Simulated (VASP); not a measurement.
# GaN in VASP: further runs, part 2 of 2

VASP 6.6.1.

## 3. Work function, PBEsol

This run uses another cell than the first one, of 13.91 Å³/atom, 0.606 times its volume.

The input, INCAR:

```
  ALGO = Normal
  DIPOL = 0.5 0.5 0.500
  EDIFF = 1E-6
  ENCUT = 520
  GGA = PS
  IDIPOL = 3
  ISIF = 2
  ISMEAR = 0
  KPAR = 8
  LASPH = T
  LCHARG = T
  LDIPOL = T
  LREAL = F
  LVACPOTAV = T
  LVHAR = T
  LWAVE = F
  NELM = 80
  PREC = Accurate
  SIGMA = 0.05
```

The input, KPOINTS:

```
k-points
0
Gamma
  8 6 1
```

The input, POSCAR:

```
GaN
1.0
    3.1800000000      0.0000000000      0.0000000000
    0.0000000000      5.1660000000      0.0000000000
    0.0000000000      0.0000000000     16.9338300624
Ga N
10 10
Direct
    0.0000000000      0.0000000000      0.1476334645
    0.4999999999      0.5000000000      0.2018437007
    0.5000000000      0.0000000000      0.3102641731
    0.9999999999      0.5000000000      0.3644744095
    0.0000000000      0.0000000000      0.4728948819
    0.4999999999      0.5000000000      0.5271051181
    0.5000000000      0.0000000000      0.6355255905
    0.9999999999      0.5000000000      0.6897358269
    1.0000000000      0.0000000000      0.7981562993
    0.4999999999      0.5000000000      0.8523665355
    0.0000000000      0.3750000000      0.1476334645
    0.4999999999      0.8750000000      0.2018437007
    0.5000000000      0.3750000000      0.3102641731
    0.9999999999      0.8750000000      0.3644744095
    0.0000000000      0.3750000000      0.4728948819
    0.4999999999      0.8750000000      0.5271051181
    0.5000000000      0.3750000000      0.6355255905
    0.9999999999      0.8750000000      0.6897358269
    1.0000000000      0.3750000000      0.7981562993
    0.4999999999      0.8750000000      0.8523665355
```

Potentials or basis: VASP PAW PBE potentials, release 64 (Ga_d, N).

Started as:

```bash
$ cat potpaw_PBE.64/Ga_d/POTCAR potpaw_PBE.64/N/POTCAR > POTCAR
$ mpirun -np 8 vasp_std > vasp.out
```

OUTCAR:

```text
EDIFF = 1E-6
   ENCUT = 520
   GGA = PS
   ISIF = 2
   ISMEAR = 0
   LASPH = T
   LREAL = F
   NELM = 80
   PREC = Accurate

 ion  position               nearest neighbor table
   1  0.000  0.000  0.148-  11 1.94  12 1.95  12 1.95
   2  0.500  0.500  0.202-  12 1.94  13 1.95  11 1.95  11 1.95
   3  0.500  0.000  0.310-  13 1.94  12 1.95  14 1.95  14 1.95
   4  1.000  0.500  0.364-  14 1.94  15 1.95  13 1.95  13 1.95
   5  0.000  0.000  0.473-  15 1.94  14 1.95  16 1.95  16 1.95
   6  0.500  0.500  0.527-  16 1.94  17 1.95  15 1.95  15 1.95
   7  0.500  0.000  0.636-  17 1.94  16 1.95  18 1.95  18 1.95
   8  1.000  0.500  0.690-  18 1.94  19 1.95  17 1.95  17 1.95
   9  0.000  0.000  0.798-  19 1.94  18 1.95  20 1.95  20 1.95
  10  0.500  0.500  0.852-  20 1.94  19 1.95  19 1.95
  11  0.000  0.375  0.148-   1 1.94   2 1.95   2 1.95
  12  0.500  0.875  0.202-   2 1.94   3 1.95   1 1.95   1 1.95
  13  0.500  0.375  0.310-   3 1.94   2 1.95   4 1.95   4 1.95
  14  1.000  0.875  0.364-   4 1.94   5 1.95   3 1.95   3 1.95
  15  0.000  0.375  0.473-   5 1.94   4 1.95   6 1.95   6 1.95
  16  0.500  0.875  0.527-   6 1.94   7 1.95   5 1.95   5 1.95
  17  0.500  0.375  0.636-   7 1.94   6 1.95   8 1.95   8 1.95
  18  1.000  0.875  0.690-   8 1.94   9 1.95   7 1.95   7 1.95
  19  0.000  0.375  0.798-   9 1.94   8 1.95  10 1.95  10 1.95
  20  0.500  0.875  0.852-  10 1.94   9 1.95   9 1.95

  LATTYP: Found a simple orthorhombic cell.
 ALAT       =     3.1800000000
 B/A-ratio  =     1.6245283019
 C/A-ratio  =     5.3251037932

  Lattice vectors:

 A1 = (   3.1800000000,   0.0000000000,   0.0000000000)
 A2 = (   0.0000000000,   5.1660000000,   0.0000000000)
 A3 = (   0.0000000000,   0.0000000000,  16.9338300624)

Analysis of symmetry for initial positions (statically):
=====================================================================
 Subroutine PRICEL returns:
 Original cell was already a primitive cell.

 Routine SETGRP: Setting up the symmetry group for a
 simple orthorhombic supercell.

 Subroutine GETGRP returns: Found  4 space group operations
 (whereof  2 operations were pure point group operations)
 out of a pool of  8 trial point group operations.

The static configuration has the point symmetry C_1h.
 The point group associated with its full space group is C_2v.

Analysis of symmetry for dynamics (positions and initial velocities):
=====================================================================
 Subroutine PRICEL returns:
 Original cell was already a primitive cell.

 Routine SETGRP: Setting up the symmetry group for a
 simple orthorhombic supercell.

 Subroutine GETGRP returns: Found  4 space group operations
 (whereof  2 operations were pure point group operations)
 out of a pool of  8 trial point group operations.

The dynamic configuration has the point symmetry C_1h.
 The point group associated with its full space group is C_2v.

 Subroutine INISYM returns: Found  4 space group operations
 (whereof  2 operations are pure point group operations),
 and found     1 'primitive' translations

----------------------------------------------------------------------------------------

                                     Primitive cell

  volume of cell :     278.1869
[... 102 lines left out ...]
   k-points           NKPTS =     20   k-points in BZ     NKDIM =     20   number of bands    NBANDS=    108
   number of dos      NEDOS =    301   number of ions     NIONS =     20
   total plane-waves  NPLWV = 120960
   dimension x,y,z NGX =    24 NGY =   40 NGZ =  126
   dimension x,y,z NGXF=    48 NGYF=   80 NGZF=  252
   ions per type =              10  10
   NGX,Y,Z   is equivalent  to a cutoff of  12.55, 12.87, 12.37 a.u.
   NGXF,Y,Z  is equivalent  to a cutoff of  25.09, 25.74, 24.74 a.u.
 SYSTEM =  unknown system
   PREC   = accura    normal or accurate (medium, high low for compatibility)
   ISTART =      0    job   : 0-new  1-cont  2-samecut
   ICHARG =      2    charge: 1-file 2-atom 10-const
   ISPIN  =      1    spin polarized calculation?
   LNONCOLLINEAR =      F non collinear calculations
   LSORBIT =      F    spin-orbit coupling
   LASPH  =      T    aspherical Exc in radial PAW
   ENCUT  =  520.0 eV  38.22 Ry    6.18 a.u.   5.91  9.61 31.49*2*pi/ulx,y,z
   NELM   =     80;   NELMIN=  2; NELMDL= -5     # of ELM steps
   EDIFF  = 0.1E-05   stopping-criterion for ELM
   LREAL  =      F    real-space projection
   EDIFFG = 0.1E-04   stopping-criterion for IOM
   NSW    =      0    number of steps for IOM
   IBRION =     -1    ionic relax: 0-MD 1-quasi-New 2-CG
   NFREE  =      0    steps in history (QN), initial steepest desc. (CG)
   ISIF   =      2    stress and relaxation
   ISYM   =      2    0-nonsym 1-usesym 2-fastsym
   POTIM  = 0.5000    time-step for ionic-motion
   TEBEG  =    0.0;   TEEND  =   0.0 temperature during run
   PSTRESS=    0.0 pullay stress
   NELECT =     180.0000    total number of electrons
   NUPDOWN=      -1.0000    fix difference up-down
   EMIN   =  10.00;   EMAX   =-10.00  energy-range for DOS
   EFERMI =   0.00;   METHOD = LEGACY
   ISMEAR =     0;   SIGMA  =   0.05  broadening in eV -4-tet -1-fermi 0-gaus
   EFERMI_NEDOS =   21; number of points for ismear=-14 and -15
   IALGO  =     38    algorithm
   IMIX   =      4    mixing-type and parameters
     AMIX     =   0.40;   BMIX     =  1.00
     AMIX_MAG =   1.60;   BMIX_MAG =  1.00
  volume/ion in A,a.u.               =      13.91        93.86
  Fermi-wavevector in a.u.,A,eV,Ry     =   1.415968  2.675791 27.279209  2.004965
  Thomas-Fermi vector in A             =   2.537351
   LORBIT       =      0    0 simple, 1 ext, 2 COOP (PROOUT), +10 PAW based schemes
   GGA     = PS    functional components
   LHFCALC =     F    Hartree Fock is set to
   AEXX    =    0.0000 exact exchange contribution
   IVDW    =     0    specifies the selected vdW correction
   LEPSILON=     F    determine dielectric tensor
   LRPA    =     F    only Hartree local field effects (RPA)
 non-spin polarized calculation
 Gauss-broadening in eV      SIGMA  =   0.05
  energy-cutoff  :      520.00
  volume of cell :      278.19
 maximum number of plane-waves:      7544
 NGX is ok and might be reduce to    24
   NGX = 11   NGY = 19   NGZ = 63

 dipolmoment           0.000000      0.000000      0.000000 electrons x Angstroem

 number of electron     180.0000011 magnetization

 dipolmoment           0.000000      0.000000     -0.000000 electrons x Angstroem

 Free energy of the ion-electron system (eV)
  ---------------------------------------------------
  ext. energy  EPLUGINS =         0.00000000
  ---------------------------------------------------
  free energy    TOTEN  =      -126.70613228 eV

  energy without entropy =     -126.70613228  energy(sigma->0) =     -126.70613228

 E-fermi :   3.9109     XC(G=0): -10.3823

 val. band max:        3.6736782297   @ k =   0.0000   0.0000   0.0000
 cond. band min:       4.2329307968   @ k =   0.0000   0.0000   0.0000
 fundamental gap:      0.5592525671
 Fermi energy:         3.9109171870

 k-point     1 :       0.0000    0.0000    0.0000
  band No.  band energies     occupation
      1     -12.8242      2.00000
      2     -12.5948      2.00000
      3     -12.3534      2.00000
      4     -12.1408      2.00000
      5     -11.9802      2.00000
      6     -11.8779      2.00000
[... 2089 lines left out ...]
    101       9.0698      0.00000
    102       9.0698      0.00000
 [bands above 102 left out]

------------------------ aborting loop because EDIFF is reached ----------------------------------------

  FORCE on cell =-STRESS in cart. coord.  units (eV):
  Direction    XX          YY          ZZ          XY          YZ          ZX
  --------------------------------------------------------------------------------------
  -------------------------------------------------------------------------------------
  Total       -1.2095642     -5.2166748     -1.9760324      0.0000000      0.0000000      0.0000000
  in kB       -6.9663096    -30.0446834    -11.3806727      0.0000000      0.0000000      0.0000000
  external PRESSURE =     -16.1305552 kB  Pullay stress =       0.0000000 kB

 VOLUME and BASIS-vectors are now :
 -----------------------------------------------------------------------------
  energy-cutoff  :      520.00
  volume of cell :      278.19
      direct lattice vectors                 reciprocal lattice vectors
     3.180000000  0.000000000  0.000000000     0.314465409  0.000000000  0.000000000
     0.000000000  5.166000000  0.000000000     0.000000000  0.193573364  0.000000000
     0.000000000  0.000000000 16.933830062     0.000000000  0.000000000  0.059053386

 POSITION                                       TOTAL-FORCE (eV/Angst)
 -----------------------------------------------------------------------------------
      0.00000      0.00000      2.50000         0.000000      1.969502      1.508322
      1.59000      2.58300      3.41799         0.000000     -1.308118     -1.490061
      1.59000      0.00000      5.25396         0.000000      0.378588      0.234937
      3.18000      2.58300      6.17195         0.000000     -0.337697     -0.151909
      0.00000      0.00000      8.00792         0.000000     -0.088852      0.077959
      1.59000      2.58300      8.92591         0.000000     -0.088852     -0.077959
[... 12 lines left out ...]
      0.00000      1.93725     13.51584         0.000000     -0.381858      1.067345
      1.59000      4.52025     14.43383         0.000000     -0.628495     -0.386666
 -----------------------------------------------------------------------------------
    total drift:                                0.000001     -0.000987     -0.000001

  FREE ENERGIE OF THE ION-ELECTRON SYSTEM (eV)
  ---------------------------------------------------
  free  energy   TOTEN  =      -126.7061322762 eV

  energy  without entropy=     -126.7061322762  energy(sigma->0) =     -126.70613228
```

It took 2.9 min on 8 MPI ranks of Intel Xeon Platinum 8559C (Emerald Rapids), shared host; peak memory 0.61 GiB.

What came out:

* Free energy: -126.7061 eV
* Largest force: 2.481 eV/Å
* Band gap on the k mesh: 0.56 eV, direct

Forces on the atoms (eV/Å):
```
Ga   0.000  1.970  1.508
Ga   0.000 -1.308 -1.490
Ga   0.000  0.379  0.235
Ga   0.000 -0.338 -0.152
Ga   0.000 -0.089  0.078
Ga   0.000 -0.089 -0.078
Ga   0.000 -0.338  0.152
Ga   0.000  0.379 -0.235
Ga   0.000 -1.308  1.490
Ga   0.000  1.970 -1.508
N    0.000 -0.628  0.387
N    0.000 -0.382 -1.067
N    0.000  0.165  0.584
N    0.000  0.103 -0.226
N    0.000  0.129  0.150
N    0.000  0.129 -0.150
N    0.000  0.103  0.226
N    0.000  0.165 -0.584
N    0.000 -0.382  1.067
N    0.000 -0.628 -0.387
```

Caveat: the PAW data sets were made with another functional, which shifts forces and pressure a little.

A closer look at the VASP input:

There is a warning in the output of one of the VASP runs behind these results (GaN, PBEsol, 8×6×1 mesh):

```
The minimum charge density times volume of the cell along the axis
of the dipole correction is larger 1E-1, which could mean that your
workfunction is not accurate as there is no field free region in
your cell. Please consider either increasing the size of your cell
along the dipole correction (vacuum dimension) or perhaps
increasing the precision of your calculation.
```

The vacuum is too thin. The density hasn't died away where the dipole correction puts its step in the potential, so the correction isn't reliable.

The run was repeated with 8 Å more vacuum around the slab, and nothing else changed.

The warning no longer appears.

|  | first run | second run |
| --- | --- | --- |
| gap on the k mesh (eV) | 0.56 | 0.61 |
| energy per atom, σ → 0 (eV) | -6.3353 | -6.3322 |
| largest force on an atom (eV/Å) | 2.481 | 2.520 |

With the change the energy per atom rises by 0.0031 eV and the largest force rises by 0.039 eV/Å. As far as this setting goes, the second run's values are the better ones. The other settings are as before, and weren't tested. A separate warning, that VASP found no points to average the vacuum level over, does appear in the second run's output, so the level should be checked against the potential. The second run is a new one, and none of those above.

Both runs used VASP 6.6.1, the later one in a build with local bug fixes that don't change this comparison. The second took 63 min on one core of an Intel Xeon Platinum 8375C, on a shared host.
